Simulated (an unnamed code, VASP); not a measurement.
# Cross-check of HfTeS between VASP and the unnamed code

One calculation is typed for both programs; each brings its own data sets. How far apart do they land? Of the first pair: The structure shown is the start of the unnamed-code relaxation below; VASP solves that cell, so the two are compared at the walk's first step.

Program: the unnamed code. Level of theory: plane waves, with VASP 6.6.1 beside it; LDA. Results are calculated unless marked as measured.

## Step 1: The starting structure

The cell holds 3 atoms: 1 Hf, 1 S and 1 Te. Cell: a = 3.720 Å, b = 3.720 Å, c = 30.000 Å, α = 90.0°, β = 90.0°, γ = 120.0°. Vacuum lies along c. The height across the vacuum is the one that the program set for its solve, not the one typed.

## Step 2: unnamed code: relaxation, LDA

The unnamed code runs on its default PAW (the set named soft_2) files.

The two programs are compared at the cell with which this relaxation starts, whose forces are those of its first step.

input.yaml reads:

```yaml
crystal:
  lattice:
    - [3.72, 0.0, 0.0]
    - [-1.86, 3.22161, 0.0]
    - [0.0, 0.0, 20.0]
  atoms:
    - { symbol: Hf, position: [0.0, 0.0, 0.5] }
    - { symbol: S, position: [0.333333, 0.666667, 0.575] }
    - { symbol: Te, position: [0.666667, 0.333333, 0.42] }
  periodic: [true, true, false]
kpoints:
  mp_grid: { grid: [6, 6, 1] }
hamiltonian:
  xc: lda
scf:
  occupations: { method: gaussian, width: 0.1 }
output:
  forces: true
  stress: true
  eigenvalues: true
relax:
  adjacent_minimum: "off"
  f_tol: 0.05
  max_steps: 80
  cell: { stress_2d_tol: 0.02 }
```

On the command line:

```bash
$ dft run input.yaml --threads 8 --pin off --max-ram 14336MiB --backend cpu --events-out ev --progress --plain --runs-dir out
```

Some long numbers in the logs are rounded to 6 decimals here.

Log:

```text
Warning: crystal.periodic: the lattice vector that does not repeat stood 0.000° off the slab's normal, 20.000 Å along it as the deck builds it. The run solves the slab on a vector along the normal, 30.000 Å long, with every atom where it was (on the deck's vector they left 16.90 Å outside them, and the widest stretch free of ions among them is 1.60 Å). A fractional position that the run reports is one of the run's ce [...]
Warning: the atoms were moved onto the symmetric positions of the space group found under crystal.symmetry.tolerance 1.0e-5 (fractional; no operation is sought that the atoms, as they stand in a round, miss by more than twice it, and no atom is moved by as much as it), and the run uses the moved positions. Before a round's move an operation carried an atom to 3.72e-6 Å from where it should land, the largest such dist [...]
The last accepted step is kept in <dir> (removed where the run ends without a failure and the disk answers)
[...]
SCF iter   2: F=—  HF=-23176.993212 eV  |F-HF|=—  |Δ(HF+E_count)|=   2.83e-4  Δρ=4.25e-4  dr2=5.69e-3  ethr=5.82e-6  ⟨swp⟩=2.6  Hψ=396  notcnv=0
SCF iter   3: F=—  HF=-23176.992580 eV  |F-HF|=—  |Δ(HF+E_count)|=   6.32e-4  Δρ=9.85e-5  dr2=1.01e-4  ethr=5.82e-6  ⟨swp⟩=3.0  Hψ=284  notcnv=0
SCF iter   4: F=—  HF=-23176.992669 eV  |F-HF|=—  |Δ(HF+E_count)|=   8.89e-5  Δρ=4.11e-5  dr2=5.52e-6  ethr=2.11e-7  ⟨swp⟩=3.0  Hψ=409  notcnv=0
SCF iter   5: F=—  HF=-23176.992667 eV  |F-HF|=—  |Δ(HF+E_count)|=   1.37e-6  Δρ=8.60e-6  dr2=3.29e-7  ethr=1.15e-8  ⟨swp⟩=3.1  Hψ=411  notcnv=0
SCF iter   6: F=-23176.992668 eV  HF=-23176.992668 eV  |F-HF|=1.74e-8  |Δ(HF+E_count)|=   3.40e-7  Δρ=3.02e-6  dr2=3.92e-8  ethr=6.25e-10  ⟨swp⟩=11.6  Hψ=1241  notcnv=0
SCF 4 converged in 6 iterations: F = -23176.992668 eV  dr2 = 3.92e-8
relax step   4: F+E_penalty+E_count = -23176.99266782 eV  Δ(F+E_penalty+E_count) = -1.992e-3 eV  max|allowed force component| = 4.979e-2 eV/Å  Δτ_max = 0.0160 Å  P = +0.025 N/m  Ω = 353.159 Å³  energy of the carried Pulay correction = +2.658e-4 eV  fix = [c, alpha, beta]  reactions: c +0.000 N/m  (6 SCF iters, dr2 threshold 3.00e-7 eV, accepted)
[...]
relax step   5: F+E_penalty+E_count = -23176.99285968 eV  Δ(F+E_penalty+E_count) = -1.919e-4 eV  max|allowed force component| = 6.187e-3 eV/Å  Δτ_max = 0.0059 Å  P = +0.015 N/m  Ω = 353.894 Å³  energy of the carried Pulay correction = +2.349e-4 eV  fix = [c, alpha, beta]  reactions: c +0.000 N/m  (8 SCF iters, dr2 threshold 9.37e-10 eV, accepted)
[...]
relax step   6: F+E_penalty+E_count = -23176.99260260 eV  Δ(F+E_penalty+E_count) = +2.571e-4 eV  max|allowed force component| = 6.239e-3 eV/Å  Δτ_max = 0.0000 Å  P = +0.015 N/m  Ω = 353.894 Å³  fix = [c, alpha, beta]  reactions: c +0.000 N/m  stress off target by 1.51e-2 N/m on what of the cell is left free  SCF on the basis re-selected at this cell (its energy is not comparable with the rows above)  (8 SCF iters)
basis re-selected at this cell: Δ(F+E_penalty+E_count) = +2.571e-4 eV, ΔP = -0.000 N/m vs the last step (what re-selecting the basis moved, of the pressure what is left beyond the Pulay correction that the steps carried, after the strain that the cell walked since its last selection, with what the two solves' SCF thresholds leave and, on support functions, any second-order correction that the steps lacked; it is no m [...]
SCF converged after 8 iterations
Free energy (F): -23176.992603 eV
Harris-Foulkes:  -23176.992603 eV  (|F-HF|=5.82e-11)
Internal energy: -23176.985534 eV  (E = F + TS)
E sigma→0 (E₀):  -23176.989068 eV
Entropy (-TS):   -0.007068 eV (-2.356 meV/atom)
Fermi energy:    -4.923761 eV
--- Per-component energies (eV) ---
  E_band       = -1180.708533
  E_kinetic    = 713.681571
  E_local      = -115453.307451  (includes V_loc(G=0)·N_el)
  E_nonlocal   = -1507.497371
  E_hartree    = 57249.218567
  E_xc         = -518.030127
  E_vxc        = -459.704081  (∫ρ·V_xc dr)
  E_paw        = -11764.325996  (= ΣΔE_a)
  E_vpaw       = 1027.681819  (= ΣTr[D̂ρ^β])
  E_aug_tail   = -0.000192  (compensation charges beyond the density's cutoff)
  E_ewald      = 48099.986364
  E_core_change = 3.289101  (= ΣΔE_core)
  E_smearing   = -0.007068  (= −TS)
  E_closure    = -0.000000  (closes the sum)
  Σ components = -23176.992603   (vs F -23176.992603, Δ=0.00e0)
--- Forces (eV/Å), atoms counted from 1 ---
  atom   1  Hf     0.00000000     0.00000000    -0.00616726
  atom   2  S      0.00000000     0.00000000     0.00529028
  atom   3  Te    -0.00000000    -0.00000000     0.00109234
  max |Σ_I F_I| component: 2.15e-4 eV/Å
--- 2D stress c σ (N/m, compression-positive) ---
        0.015054      -0.000000      -0.000000
       -0.000000       0.015054       0.000000
       -0.000000       0.000000       0.000000
  P = ½ c Tr σ = 0.0151 N/m
--- Band table (eV; the first three rows and the last of 7) ---
  k-point 0: bands = ["-67.6731", "-41.3008", "-41.3008", "-41.2670", "-41.2670", "-41.2522", "-36.3649", "-36.3098", "-36.3098", "-18.8168", "-17.7003", "-17.6763", "-17.6763", "-17.6727", "-17.6718", "-17.6658", "-17.6658", "-16.7169", "-10.1978", "-8.6216", "-8.6216", "-7.1497", "-4.4844", "-4.4844", "-4.1010", "-4.1010", "-3.4430", "-1.4460", "-0.3701"]
  k-point 1: bands = ["-67.6718", "-41.3010", "-41.2979", "-41.2683", "-41.2673", "-41.2507", "-36.3575", "-36.3506", "-36.3194", "-18.6057", "-17.6980", "-17.6850", "-17.6777", "-17.6727", "-17.6693", "-17.6663", "-17.6221", "-16.5631", "-9.8824", "-9.2083", "-8.5333", "-6.9003", "-6.4122", "-5.4140", "-4.2090", "-3.1034", "-2.9433", "-1.3844", "-0.5031"]
  k-point 2: bands = ["-67.6692", "-41.3016", "-41.2923", "-41.2708", "-41.2677", "-41.2475", "-36.4386", "-36.3383", "-36.3350", "-18.2310", "-17.6929", "-17.6877", "-17.6807", "-17.6733", "-17.6676", "-17.6666", "-17.5525", "-16.0497", "-10.1537", "-9.0831", "-8.5244", "-8.4745", "-6.8681", "-5.9227", "-4.8075", "-2.6079", "-2.4706", "-0.6004", "-0.2825"]
  k-point 6: bands = ["-67.6673", "-41.2962", "-41.2936", "-41.2710", "-41.2694", "-41.2457", "-36.4336", "-36.4209", "-36.3205", "-18.0093", "-17.6956", "-17.6870", "-17.6811", "-17.6742", "-17.6708", "-17.6698", "-17.4765", "-15.4226", "-9.8373", "-9.7544", "-9.1790", "-7.9837", "-7.8998", "-7.4329", "-3.3246", "-3.0688", "-2.8643", "-0.6572", "0.0446"]
--- Relaxed structure (5 steps of the walk, 5 accepted, 1 SCFs on fresh bases) ---
  F+E_penalty+E_count = -23176.99260260 eV   max|allowed force component| = 6.239e-3 eV/Å   (the final SCF, on the basis selected at the relaxed cell)
  cell:  # Å, volume = 353.8944 Å³
    - [3.690718, -2.1670950827538042e-18, 0]
    - [-1.845359, 3.196256, 0]
    - [0, 0, 30.0]
  atoms:
    - { symbol: Hf, position: [0, 0, 0.338996] }
    - { symbol: S, position: [0.333333, 0.666667, 0.382122] }
    - { symbol: Te, position: [0.666667, 0.333333, 0.275549] }
```

It took 9.4 s on 8 threads of Arm Neoverse V2, shared host.

The column dr2 measures how far the density is from self-consistency, as an energy; F and HF (Harris–Foulkes) agree once it is small.

## Step 3: VASP: single point, LDA, start cell, pair 1

The same cell, functional (in two slightly different forms), mesh and smearing now go to VASP, with its own data sets.

Lines of VASP's logs that name or quote its potential files are left out.

INCAR reads:

```
SYSTEM = HfTeS
PREC = Accurate
ENCUT = 400
EDIFF = 1E-06
NELM = 120
ISMEAR = 0
SIGMA = 0.1
LREAL = .FALSE.
ALGO = Normal
GGA = PW92
NBANDS = 17
LASPH = .TRUE.
LORBIT = 11
LWAVE = .FALSE.
LCHARG = .FALSE.
ISIF = 2
LDIPOL = .TRUE.
IDIPOL = 3
DIPOL = 0.5 0.5 0.332
LVHAR = .TRUE.
GGA_COMPAT = .FALSE.
NELMDL = -8
KPAR = 2
```

POSCAR reads:

```
HfTeS
1.0
    3.7199970000      0.0000000000      0.0000000000
   -1.8599990000      3.2216120000      0.0000000000
    0.0000000000      0.0000000000     30.0000000000
Hf S Te
1 1 1
Direct
    0.0000000000      0.0000000000      0.3333333333
    0.3333333333      0.6666666667      0.3833333333
    0.6666666667      0.3333333333      0.2800000000
```

KPOINTS reads:

```
Automatic mesh
0
Gamma
6 6 1
0 0 0
```

Potentials, in the order of the species: Hf_pv, S and Te (LDA family, release 64).

On the command line:

```bash
$ mpirun -np 2 vasp_std
```

Log:

```text
[banner, memory and clock lines left out]
running    2 mpi-ranks, on    1 nodes
 distrk:  each k-point on    1 cores,    2 groups
 distr:  one band on    1 cores,    1 groups

 POSCAR found type information on POSCAR HfS Te
 POSCAR found :  3 types and       3 ions
|                                                                             |
|               ----> ADVICE to this user running VASP <----                  |
|                                                                             |
|     You enforced a specific xc type in the INCAR file but a different       |
|     [... a line on the potential file left out ...]
|     I HOPE YOU KNOW WHAT YOU ARE DOING!                                     |
|                                                                             |

 LDA part: xc-table for (Slater(with rela. corr.)+PW92), standard interpolation
 POSCAR, INCAR and KPOINTS ok, starting setup
 FFT: planning ... GRIDC
 FFT: planning ... GRID_SOFT
 FFT: planning ... GRID
 WAVECAR not read
 entering main loop
       N       E                     dE             d eps       ncg     rms          rms(c)
DAV:   1     0.973706717776E+02    0.97371E+02   -0.81534E+03   294   0.738E+02
DAV:   2    -0.115018840678E+02   -0.10887E+03   -0.10744E+03   303   0.154E+02
DAV:   3    -0.231437586492E+02   -0.11642E+02   -0.11552E+02   338   0.499E+01
DAV:   4    -0.233804593129E+02   -0.23670E+00   -0.23633E+00   339   0.848E+00
DAV:   5    -0.233835753195E+02   -0.31160E-02   -0.31154E-02   354   0.886E-01
DAV:   6    -0.233836619588E+02   -0.86639E-04   -0.86637E-04   355   0.125E-01
DAV:   7    -0.233836626374E+02   -0.67860E-06   -0.67863E-06   355   0.110E-02
DAV:   8    -0.233836626458E+02   -0.84899E-08   -0.85431E-08   268   0.143E-03    0.525E+01
DAV:   9    -0.221472254378E+02    0.12364E+01   -0.32747E+00   294   0.949E+00    0.374E+01
DAV:  10    -0.221137429083E+02    0.33483E-01   -0.18772E+00   319   0.758E+00    0.100E+01
DAV:  11    -0.220271725628E+02    0.86570E-01   -0.35987E-01   287   0.351E+00    0.161E+00
DAV:  12    -0.220256724445E+02    0.15001E-02   -0.50505E-02   322   0.125E+00    0.601E-01
DAV:  13    -0.220258876410E+02   -0.21520E-03   -0.39239E-03   355   0.355E-01    0.369E-01
DAV:  14    -0.220260656859E+02   -0.17804E-03   -0.50919E-04   339   0.130E-01    0.192E-01
[...]
DAV:  22    -0.220271333071E+02   -0.12541E-04   -0.27311E-07   288   0.263E-03    0.502E-03
DAV:  23    -0.220271482245E+02   -0.14917E-04   -0.25760E-07   229   0.179E-03    0.144E-03
DAV:  24    -0.220271554920E+02   -0.72675E-05   -0.28578E-07   238   0.139E-03    0.221E-03
DAV:  25    -0.220271585929E+02   -0.31009E-05   -0.58489E-08   245   0.815E-04    0.366E-04
DAV:  26    -0.220271613044E+02   -0.27115E-05   -0.41293E-08   227   0.517E-04    0.716E-04
DAV:  27    -0.220271626205E+02   -0.13160E-05   -0.14569E-08   221   0.337E-04    0.413E-04
DAV:  28    -0.220271637279E+02   -0.11074E-05   -0.21679E-08   210   0.333E-04    0.114E-04
DAV:  29    -0.220271640712E+02   -0.34330E-06   -0.42941E-09   220   0.183E-04
   1 F= -.22027164E+02 E0= -.22024409E+02  d E =-.550925E-02
```

Hardware: 2 MPI ranks of AMD EPYC 7R43 (Zen 3), shared host.

OUTCAR, selected parts (step 3):

```text
ion  position               nearest neighbor table
   1  0.000  0.000  0.333-   2 2.62   2 2.62   2 2.62   3 2.68   3 2.68   3 2.68
   2  0.333  0.667  0.383-   1 2.62   1 2.62   1 2.62
   3  0.667  0.333  0.280-   1 2.68   1 2.68   1 2.68

  LATTYP: Found a hexagonal cell.
 ALAT       =     3.7199970000
 C/A-ratio  =     8.0645226327

 Subroutine GETGRP returns: Found  6 space group operations
 (whereof  6 operations were pure point group operations)

The static configuration has the point symmetry C_3v.

 Found      7 irreducible k-points:

   k-points           NKPTS =      7   k-points in BZ     NKDIM =      7   number of bands    NBANDS=     17

   dimension x,y,z NGX =    24 NGY =   24 NGZ =  196
   dimension x,y,z NGXF=    48 NGYF=   48 NGZF=  392

   ENCUT  =  400.0 eV  29.40 Ry    5.42 a.u.   6.07  6.07 48.92*2*pi/ulx,y,z

   NELECT =      22.0000    total number of electrons

 k-points in reciprocal lattice and weights: Automatic mesh
   0.00000000  0.00000000  0.00000000       0.028
   0.16666667 -0.00000000  0.00000000       0.167
   0.33333333 -0.00000000  0.00000000       0.167
   0.50000000  0.00000000  0.00000000       0.083
   0.16666667  0.16666667  0.00000000       0.167
   0.33333333  0.16666667  0.00000000       0.333
   0.33333333  0.33333333  0.00000000       0.056

 dipolmoment           0.000000      0.000000      0.067478 electrons x Angstroem

 average (electrostatic) potential at core
       1 -46.4432       2 -94.7167       3 -97.9520

 E-fermi :  -3.1521

 k-point     1 :       0.0000    0.0000    0.0000
  band No.  band energies     occupation
    ...
      7      -6.0957      2.00000
      8      -6.0957      2.00000
      9      -4.7340      2.00000
     10      -3.1999      1.50063
     11      -3.1999      1.50063
     12      -2.2384      0.00000
     13      -2.2384      0.00000
     14      -1.7911      0.00000
     15       0.8055      0.00000
     16       1.7207      0.00000
    ...

 k-point     2 :       0.1667   -0.0000    0.0000
  band No.  band energies     occupation
    ...
      7      -6.7478      2.00000
      8      -5.9665      2.00000
      9      -5.1547      2.00000
     10      -4.2322      2.00000
     11      -4.0387      2.00000
     12      -2.3953      0.00000
     13      -1.3288      0.00000
     14      -1.1094      0.00000
     15       0.6485      0.00000
     16       1.5719      0.00000
    ...

 k-point     3 :       0.3333   -0.0000    0.0000
  band No.  band energies     occupation
    ...
      7      -7.1027      2.00000
      8      -6.4313      2.00000
      9      -5.9122      2.00000
     10      -4.6679      2.00000
     11      -4.5469      2.00000
     12      -2.9395      0.00264
     13      -0.6275      0.00000
     14      -0.4349      0.00000
     15       1.1240      0.00000
     16       1.8325      0.00000
    ...

  Total        1.5744527      1.5744528      2.2397678     -0.0000002      0.0000000     -0.0000000
  in kB        7.0162189      7.0162193      9.9810564     -0.0000011      0.0000000     -0.0000000
  external PRESSURE =       8.0044982 kB  Pullay stress =       0.0000000 kB

  energy-cutoff  :      400.00
  volume of cell :      359.53
      direct lattice vectors                 reciprocal lattice vectors
     3.719997000  0.000000000  0.000000000     0.268817421  0.155201848  0.000000000
    -1.859999000  3.221612000  0.000000000     0.000000000  0.310403612  0.000000000
     0.000000000  0.000000000 30.000000000     0.000000000  0.000000000  0.033333333

 POSITION                                       TOTAL-FORCE (eV/Angst)
 -----------------------------------------------------------------------------------
      0.00000      0.00000     10.00000         0.000000     -0.000000      4.217269
     -0.00000      2.14774     11.50000         0.000000     -0.000000     -1.447541
      1.86000      1.07387      8.40000        -0.000000      0.000000     -2.769728
 -----------------------------------------------------------------------------------
    total drift:                               -0.000004     -0.000001      0.000641

  FREE ENERGIE OF THE ION-ELECTRON SYSTEM (eV)
  ---------------------------------------------------
  free  energy   TOTEN  =       -22.0271640712 eV

  energy  without entropy=      -22.0216548202  energy(sigma->0) =      -22.02440945

 vacuum level on the upper side and lower side of the slab         2.691         1.672

 total charge
# of ion       s       p       d       tot
------------------------------------------
    1        0.321   6.527   1.581   8.429
    2        1.344   2.356   0.000   3.700
    3        1.376   2.196   0.049   3.621
--------------------------------------------------
tot          3.041  11.080   1.630  15.751

[... 3 further parts left out ...]
```

The run ends at a pressure of 0.80 GPa, with forces up to 4.2 eV/Å.

## Step 4: Comparison

Known differences besides the potentials themselves: the unnamed code cuts the interaction across the vacuum, VASP repeats the sheet with a dipole correction (LDIPOL); the data sets hold 48 valence electrons in the unnamed code (on its default PAW (the set named soft_2) files) and 22 in VASP; VASP's log shows a relativistic correction to its local exchange, the unnamed code's none; the unnamed code takes its cutoff from its data sets, VASP runs at 400 eV. Total energies have different zeros and are not compared.

Forces (eV/Å; atoms numbered as in POSCAR):

| atom | unnamed code x, y, z | VASP x, y, z |
| --- | --- | --- |
| Hf1 | 0.000, 0.000, 4.169 | 0.000, 0.000, 4.217 |
| S2 | 0.000, 0.000, -1.414 | 0.000, 0.000, -1.448 |
| Te3 | 0.000, 0.000, -2.756 | 0.000, 0.000, -2.770 |

The forces differ by 20 meV/Å r.m.s., which is 1.2 % of the r.m.s. force of 1.750 eV/Å (both taken over all components). Where the cell holds vacuum, a pressure given here is an average over it and none of the material.

## Step 5: unnamed code: relaxation, LDA

This run makes the geometry at which the two programs are then compared.

The structure compared here is the end of the unnamed-code relaxation.

This is the run of step 2 again, met here at its other cell.

## Step 6: VASP: single point, LDA, relaxed cell, pair 2

The same cell, functional (in two slightly different forms), mesh and smearing now go to VASP, with its own data sets.

INCAR is that of step 3.

POSCAR reads:

```
HfTeS
1.0
    3.6907182149      0.0000000000      0.0000000000
   -1.8453591075      3.1962557323      0.0000000000
    0.0000000000      0.0000000000     30.0000000000
Hf S Te
1 1 1
Direct
    0.0000000000      0.0000000000      0.3389955090
    0.3333333333      0.6666666667      0.3821218719
    0.6666666667      0.3333333333      0.2755492858
```

KPOINTS is that of step 3.

On the command line:

```bash
$ mpirun -np 2 vasp_std
```

Log:

```text
[banner, memory and clock lines left out]
running    2 mpi-ranks, on    1 nodes
[...]
[... a notice as in an earlier step ...]

 LDA part: xc-table for (Slater(with rela. corr.)+PW92), standard interpolation
 POSCAR, INCAR and KPOINTS ok, starting setup
[...]
entering main loop
       N       E                     dE             d eps       ncg     rms          rms(c)
DAV:   1     0.896406525495E+02    0.89641E+02   -0.81861E+03   318   0.738E+02
DAV:   2    -0.132934529728E+02   -0.10293E+03   -0.10046E+03   309   0.151E+02
DAV:   3    -0.236340807460E+02   -0.10341E+02   -0.10283E+02   356   0.488E+01
DAV:   4    -0.238562683924E+02   -0.22219E+00   -0.22092E+00   395   0.817E+00
[...]
DAV:  25    -0.226067847815E+02   -0.44125E-05   -0.11692E-07   236   0.940E-04    0.696E-04
DAV:  26    -0.226067866507E+02   -0.18692E-05   -0.32242E-08   244   0.560E-04    0.602E-04
DAV:  27    -0.226067875911E+02   -0.94039E-06   -0.13051E-08   211   0.295E-04
   1 F= -.22606788E+02 E0= -.22603211E+02  d E =-.715317E-02
```

OUTCAR, selected parts (step 6):

```text
  Total       -0.0450743     -0.0450743     -0.0222424      0.0000000      0.0000000      0.0000000
  in kB       -0.2040638     -0.2040638     -0.1006974      0.0000000      0.0000000      0.0000000
  external PRESSURE =      -0.1696083 kB  Pullay stress =       0.0000000 kB

 POSITION                                       TOTAL-FORCE (eV/Angst)
 -----------------------------------------------------------------------------------
      0.00000      0.00000     10.16987        -0.000000      0.000000      0.041136
     -0.00000      2.13084     11.46366        -0.000000      0.000000     -0.024827
      1.84536      1.06542      8.26648         0.000000     -0.000000     -0.016309
 -----------------------------------------------------------------------------------
    total drift:                               -0.000000     -0.000000      0.000438

  FREE ENERGIE OF THE ION-ELECTRON SYSTEM (eV)
  ---------------------------------------------------
  free  energy   TOTEN  =       -22.6067875911 eV

  energy  without entropy=      -22.5996344172  energy(sigma->0) =      -22.60321100

[... 1 part as in an earlier step ...]

[... 2 further parts left out ...]
[key lines of the parts left out:]
E-fermi :  -2.7325
```

The run ends at a pressure of -0.02 GPa, with forces up to 0.041 eV/Å.

(Part 1 of 2 ends here.)

[Lines on the potential files, build, host, timing and source positions are cut from VASP's logs without a mark.]

[Logs are printed without paths, hosts, clocks, repeated set-up lines and the standing remarks that a program may print on its own settings, such as how far it seeks lower states.]

[Hosts, paths, dates, database ids (printed as entryN), source tags and the programs' standing remarks are cut or masked in the printed files.]
